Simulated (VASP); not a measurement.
# SbPb in VASP: notebook

Runs on SbPb. Level: r2SCAN. Tasks: single point.

Program: VASP 6.6.1. These are calculated values, not measurements. Logs are shortened: lines on timing, memory, paths and dates and some standing lists are left out, and cuts for length are marked.

## (1) The cell of the first run

The cell holds a slab with vacuum, 4 atoms: a = 5.453 Å, b = 3.390 Å, c = 10.924 Å, α = 90.00°, β = 90.00°, γ = 90.00°.

## (2) Single point, r2SCAN

The input, POSCAR:

```
SbPb
1.0
    5.4534750000      0.0000000000      0.0000000000
    0.0000000000      3.3901620000      0.0000000000
    0.0000000000      0.0000000000     10.9235561063
Sb Pb
2 2
Direct
    0.5000000000      0.3749203410      0.4248786131
    0.5000000000      0.1247610230      0.7253641606
    0.0000000000      0.0000000000      0.2746358394
    0.0000000000      0.7498406820      0.5751213869
```

The input, INCAR.step1:

```
SYSTEM = SbPb
  PREC = Accurate
  ENCUT = 520
  ISMEAR = 1
  SIGMA = 0.05
  LREAL = .False.
  LASPH = .True.
  NELM = 60
  LDIPOL = .True.
  IDIPOL = 3
  DIPOL = 0.5 0.5 0.500
  NBANDS = 27
  GGA = PE
  ALGO = Normal
  EDIFF = 1E-4
  LWAVE = .True.
  LCHARG = .False.
```

The input, INCAR.step2:

```
SYSTEM = SbPb
  PREC = Accurate
  ENCUT = 520
  EDIFF = 1E-6
  ISMEAR = 1
  SIGMA = 0.05
  LREAL = .False.
  LASPH = .True.
  NELM = 60
  ALGO = Normal
  ISIF = 2
  LWAVE = .False.
  LCHARG = .False.
  LDIPOL = .True.
  IDIPOL = 3
  DIPOL = 0.5 0.5 0.500
  METAGGA = R2SCAN
  LMIXTAU = .True.
  NBANDS = 27
  ISTART = 1
```

The input, KPOINTS:

```
Automatic mesh
0
Gamma
  3 5 1
  0 0 0
```

Potentials or basis: VASP PAW PBE potentials, release 64 (Sb, Pb_d).

Run with:

```console
$ cat potpaw_PBE.64/Sb/POTCAR potpaw_PBE.64/Pb_d/POTCAR > POTCAR
$ cp INCAR.step1 INCAR
$ mpirun -np 1 vasp_std > vasp.out
$ cp INCAR.step2 INCAR
$ mpirun -np 1 vasp_std > vasp.out
```

OUTCAR:

```text
SYSTEM = SbPb
   PREC = Accurate
   ENCUT = 520
   EDIFF = 1E-6
   ISMEAR = 1
   LREAL = .False.
   LASPH = .True.
   NELM = 60
   ISIF = 2
   METAGGA = R2SCAN
   ISTART = 1

 ion  position               nearest neighbor table
   1  0.500  0.375  0.425-   2 3.39   3 3.43   3 3.43   4 3.43   4 3.43   3 3.82   3 3.82   4 3.82
                             4 3.82
   2  0.500  0.125  0.725-   1 3.39   4 3.43   4 3.43   4 3.82   4 3.82
   3  0.000  0.000  0.275-   4 3.39   1 3.43   1 3.43   1 3.82   1 3.82
   4  0.000  0.750  0.575-   3 3.39   2 3.43   2 3.43   1 3.43   1 3.43   2 3.82   2 3.82   1 3.82
                             1 3.82

  LATTYP: Found a simple orthorhombic cell.
 ALAT       =     3.3901620000
 B/A-ratio  =     1.6086178183
 C/A-ratio  =     3.2221339589

  Lattice vectors:

 A1 = (   0.0000000000,  -3.3901620000,   0.0000000000)
 A2 = (   5.4534750000,   0.0000000000,   0.0000000000)
 A3 = (   0.0000000000,   0.0000000000,  10.9235561063)

Analysis of symmetry for initial positions (statically):
=====================================================================
 Subroutine PRICEL returns:
 Original cell was already a primitive cell.

 Routine SETGRP: Setting up the symmetry group for a
 simple orthorhombic supercell.

 Subroutine GETGRP returns: Found  2 space group operations
 (whereof  2 operations were pure point group operations)
 out of a pool of  8 trial point group operations.

The static configuration has the point symmetry C_1h.

Analysis of symmetry for dynamics (positions and initial velocities):
=====================================================================
 Subroutine PRICEL returns:
 Original cell was already a primitive cell.

 Routine SETGRP: Setting up the symmetry group for a
 simple orthorhombic supercell.

 Subroutine GETGRP returns: Found  2 space group operations
 (whereof  2 operations were pure point group operations)
 out of a pool of  8 trial point group operations.

The dynamic configuration has the point symmetry C_1h.

 Subroutine INISYM returns: Found  2 space group operations
 (whereof  2 operations are pure point group operations),
 and found     1 'primitive' translations

----------------------------------------------------------------------------------------

                                     Primitive cell

  volume of cell :     201.9565

  direct lattice vectors                    reciprocal lattice vectors
     5.453475000  0.000000000  0.000000000     0.183369320  0.000000000  0.000000000
     0.000000000  3.390162000  0.000000000     0.000000000  0.294971155  0.000000000
     0.000000000  0.000000000 10.923556106     0.000000000  0.000000000  0.091545280

  length of vectors
     5.453475000  3.390162000 10.923556106     0.183369320  0.294971155  0.091545280

  position of ions in fractional coordinates (direct lattice)
     0.500000000  0.374920341  0.424878613
     0.500000000  0.124761023  0.725364161
     0.000000000  0.000000000  0.274635839
     0.000000000  0.749840682  0.575121387

  ion indices of the primitive-cell ions
   primitive index   ion index
                 1           1
                 2           2
                 3           3
                 4           4

----------------------------------------------------------------------------------------

 KPOINTS: Automatic mesh

Automatic generation of k-mesh.
 Grid dimensions read from file:
 generate k-points for:    3    5    1

 Generating k-lattice:

  Cartesian coordinates                     Fractional coordinates (reciprocal lattice)
     0.061123107  0.000000000  0.000000000     0.333333333  0.000000000  0.000000000
     0.000000000  0.058994231  0.000000000     0.000000000  0.200000000  0.000000000
     0.000000000  0.000000000  0.091545280     0.000000000  0.000000000  1.000000000

  Length of vectors
     0.061123107  0.058994231  0.091545280

  Shift w.r.t. Gamma in fractional coordinates (k-lattice)
     0.000000000  0.000000000  0.000000000

 Subroutine IBZKPT returns following result:
 ===========================================

 Found      6 irreducible k-points:

 Following reciprocal coordinates:
            Coordinates               Weight
  0.000000  0.000000  0.000000      1.000000
  0.333333  0.000000  0.000000      2.000000
  0.000000  0.200000  0.000000      2.000000
  0.333333  0.200000  0.000000      4.000000
  0.000000  0.400000  0.000000      2.000000
  0.333333  0.400000  0.000000      4.000000
   k-points           NKPTS =      6   k-points in BZ     NKDIM =      6   number of bands    NBANDS=     27
   number of dos      NEDOS =    301   number of ions     NIONS =      4
   total plane-waves  NPLWV =  98784
   dimension x,y,z NGX =    42 NGY =   28 NGZ =   84
   dimension x,y,z NGXF=    84 NGYF=   56 NGZF=  168
   ions per type =               2   2
   NGX,Y,Z   is equivalent  to a cutoff of  12.80, 13.73, 12.78 a.u.
   NGXF,Y,Z  is equivalent  to a cutoff of  25.61, 27.46, 25.57 a.u.
 SYSTEM =  SbPb
   PREC   = accura    normal or accurate (medium, high low for compatibility)
   ISTART =      1    job   : 0-new  1-cont  2-samecut
   ICHARG =      0    charge: 1-file 2-atom 10-const
   ISPIN  =      1    spin polarized calculation?
   LNONCOLLINEAR =      F non collinear calculations
   LSORBIT =      F    spin-orbit coupling
   LASPH  =      T    aspherical Exc in radial PAW
   ENCUT  =  520.0 eV  38.22 Ry    6.18 a.u.  10.14  6.30 20.31*2*pi/ulx,y,z
   NELM   =     60;   NELMIN=  2; NELMDL=  0     # of ELM steps
   EDIFF  = 0.1E-05   stopping-criterion for ELM
   LREAL  =      F    real-space projection
   EDIFFG = 0.1E-04   stopping-criterion for IOM
   NSW    =      0    number of steps for IOM
   IBRION =     -1    ionic relax: 0-MD 1-quasi-New 2-CG
   NFREE  =      0    steps in history (QN), initial steepest desc. (CG)
   ISIF   =      2    stress and relaxation
   ISYM   =      2    0-nonsym 1-usesym 2-fastsym
   POTIM  = 0.5000    time-step for ionic-motion
   TEBEG  =    0.0;   TEEND  =   0.0 temperature during run
   PSTRESS=    0.0 pullay stress
   NELECT =      38.0000    total number of electrons
   NUPDOWN=      -1.0000    fix difference up-down
   EMIN   =  10.00;   EMAX   =-10.00  energy-range for DOS
   EFERMI =   0.00;   METHOD = LEGACY
   ISMEAR =     1;   SIGMA  =   0.05  broadening in eV -4-tet -1-fermi 0-gaus
   EFERMI_NEDOS =   21; number of points for ismear=-14 and -15
   IALGO  =     38    algorithm
   IMIX   =      4    mixing-type and parameters
     AMIX     =   0.40;   BMIX     =  1.00
     AMIX_MAG =   1.60;   BMIX_MAG =  1.00
  volume/ion in A,a.u.               =      50.49       340.72
  Fermi-wavevector in a.u.,A,eV,Ry     =   0.938102  1.772756 11.973610  0.880035
  Thomas-Fermi vector in A             =   2.065280
   LORBIT       =      0    0 simple, 1 ext, 2 COOP (PROOUT), +10 PAW based schemes
   METAGGA = R2SCAN    functional components
   LHFCALC =     F    Hartree Fock is set to
   AEXX    =    0.0000 exact exchange contribution
   IVDW    =     0    specifies the selected vdW correction
   LEPSILON=     F    determine dielectric tensor
   LRPA    =     F    only Hartree local field effects (RPA)
 non-spin polarized calculation
 Methfessel and Paxton  Order N= 1 SIGMA  =   0.05
  energy-cutoff  :      520.00
  volume of cell :      201.96
 maximum number of plane-waves:      5468
 NGX is ok and might be reduce to    42
   NGX = 21   NGY = 13   NGZ = 41

 number of electron      37.9999997 magnetization

 dipolmoment           0.000000      0.000000      0.092276 electrons x Angstroem

 Free energy of the ion-electron system (eV)
  ---------------------------------------------------
  ext. energy  EPLUGINS =         0.00000000
  ---------------------------------------------------
  free energy    TOTEN  =      -162.48208376 eV

  energy without entropy =     -162.48021115  energy(sigma->0) =     -162.48145956

 E-fermi :   2.5962     XC(G=0):  -7.4741

 val. band max:        2.4530763152   @ k =   0.3333   0.0000   0.0000
 cond. band min:       2.5961881778   @ k =   0.0000   0.4000   0.0000
 fundamental gap:      0.1431118626
 Fermi energy:         2.5961764923

 k-point     1 :       0.0000    0.0000    0.0000
  band No.  band energies     occupation
      1     -15.2502      2.00000
      2     -15.1717      2.00000
      3     -15.1389      2.00000
      4     -15.1231      2.00000
      5     -15.0082      2.00000
      6     -15.0008      2.00000
[... 19 lines left out ...]
     26       8.1901      0.00000
     27       8.6338      0.00000

 k-point     2 :       0.3333    0.0000    0.0000
  band No.  band energies     occupation
      1     -15.2497      2.00000
      2     -15.1708      2.00000
      3     -15.1358      2.00000
      4     -15.1262      2.00000
      5     -15.0074      2.00000
      6     -15.0013      2.00000
[... 19 lines left out ...]
     26       7.9631      0.00000
     27       8.5256      0.00000

 k-point     3 :       0.0000    0.2000    0.0000
  band No.  band energies     occupation
      1     -15.1546      2.00000
      2     -15.1217      2.00000
      3     -15.1172      2.00000
      4     -15.0657      2.00000
      5     -15.0450      2.00000
      6     -15.0273      2.00000
[... 19 lines left out ...]
     26       6.7367      0.00000
     27       7.5109      0.00000

 k-point     4 :       0.3333    0.2000    0.0000
  band No.  band energies     occupation
      1     -15.1539      2.00000
      2     -15.1206      2.00000
      3     -15.1187      2.00000
      4     -15.0650      2.00000
      5     -15.0462      2.00000
      6     -15.0251      2.00000
[... 19 lines left out ...]
     26       6.4953      0.00000
     27       7.8416      0.00000

 k-point     5 :       0.0000    0.4000    0.0000
  band No.  band energies     occupation
      1     -15.1467      2.00000
      2     -15.1225      2.00000
      3     -15.1198      2.00000
      4     -15.1042      2.00000
      5     -15.0180      2.00000
      6     -14.9953      2.00000
[... 19 lines left out ...]
     26       5.9248      0.00000
     27       7.9785      0.00000

 k-point     6 :       0.3333    0.4000    0.0000
  band No.  band energies     occupation
      1     -15.1455      2.00000
      2     -15.1227      2.00000
      3     -15.1219      2.00000
      4     -15.1055      2.00000
      5     -15.0220      2.00000
      6     -14.9935      2.00000
[... 19 lines left out ...]
     26       6.4295      0.00000
     27       8.1730      0.00000

------------------------ aborting loop because EDIFF is reached ----------------------------------------

 vacuum level on the upper side and lower side of the slab       (xc-potential included)        -1.577        -2.435

  FORCE on cell =-STRESS in cart. coord.  units (eV):
  Direction    XX          YY          ZZ          XY          YZ          ZX
  --------------------------------------------------------------------------------------
  -------------------------------------------------------------------------------------
  Total       -3.7061839     -3.0052931     -4.2883487      0.0000000     -0.0116398      0.0000000
  in kB      -29.4021929    -23.8418304    -34.0206692      0.0000000     -0.0923422      0.0000000
  external PRESSURE =     -29.0882308 kB  Pullay stress =       0.0000000 kB

 VOLUME and BASIS-vectors are now :
 -----------------------------------------------------------------------------
  energy-cutoff  :      520.00
  volume of cell :      201.96
      direct lattice vectors                 reciprocal lattice vectors
     5.453475000  0.000000000  0.000000000     0.183369320  0.000000000  0.000000000
     0.000000000  3.390162000  0.000000000     0.000000000  0.294971155  0.000000000
     0.000000000  0.000000000 10.923556106     0.000000000  0.000000000  0.091545280

 POSITION                                       TOTAL-FORCE (eV/Angst)
 -----------------------------------------------------------------------------------
      2.72674      1.27104      4.64119         0.000000     -0.586293      0.362843
      2.72674      0.42296      7.92356         0.000000      0.018014     -1.233683
      0.00000      0.00000      3.00000         0.000000      0.308249      0.505384
      0.00000      2.54208      6.28237         0.000000      0.260029      0.365455
 -----------------------------------------------------------------------------------
    total drift:                               -0.000000      0.000436      0.017317

  FREE ENERGIE OF THE ION-ELECTRON SYSTEM (eV)
  ---------------------------------------------------
  free  energy   TOTEN  =      -162.4820837623 eV

  energy  without entropy=     -162.4802111506  energy(sigma->0) =     -162.48145956

 vacuum level on the upper side and lower side of the slab         5.008         4.107
```

It took 2.3 min on 1 thread of Intel Xeon Platinum 8259CL at 2.50GHz (Skylake/Cascade Lake), shared host; peak memory 0.33 GiB.

What came out:

* Free energy: -162.4821 eV
* Largest force: 1.234 eV/Å
* Band gap on the k mesh: zero (band 19 reaches 3.34 eV, above the bottom of band 20 at 2.03 eV)

Forces in eV/Å, atoms in the order of the input:
```
Sb   0.000 -0.586  0.363
Sb   0.000  0.018 -1.234
Pb   0.000  0.308  0.505
Pb   0.000  0.260  0.365
```

Levels at points of the mesh, in eV from the Fermi level:
```tsv
k point	band 16	band 17	band 18	band 19	band 20	band 21
(0.00, 0.00, 0.00)	-2.32	-1.82	-1.40	0.20	1.18	2.10
```

Caveat: the k points lie up to 0.38 Å⁻¹ apart; the PAW data sets were made with another functional, which shifts forces and pressure a little; spin-orbit coupling is left out, which moves the levels of the heavy elements.

(Continued in part 2 of 3.)

The «fundamental gap» in VASP's log is the distance between the sampled levels on either side of the Fermi energy, which even a metal has on a finite mesh.

Checking the settings:

There is a warning in the output of one of the VASP runs behind these results (SbPb, r2SCAN, 3×5×1 mesh):

```
The minimum charge density times volume of the cell along the axis
of the dipole correction is larger 1E-1, which could mean that your
workfunction is not accurate as there is no field free region in
your cell. Please consider either increasing the size of your cell
along the dipole correction (vacuum dimension) or perhaps
increasing the precision of your calculation.
```

The vacuum is too thin. The density hasn't died away where the dipole correction puts its step in the potential, so the correction isn't reliable.

The run was repeated with 8 Å more vacuum around the slab, and nothing else changed.

The warning no longer appears.

|  | first run | second run |
| --- | --- | --- |
| dipole moment along the normal (e·Å) | 0.092 | 0.088 |
| energy per atom, σ → 0 (eV) | -40.6204 | -40.6228 |
| largest force on an atom (eV/Å) | 1.234 | 1.225 |

With the change the energy per atom falls by 0.0024 eV. As far as this setting goes, the second run's values are the better ones. The other settings are as before, and weren't tested. The second run is a new one, and none of those above.

Both runs used VASP 6.6.1, the later one in a build with local bug fixes that don't change this comparison. The second took 6.1 min on one core of an Intel Xeon Platinum 8375C, on a shared host.
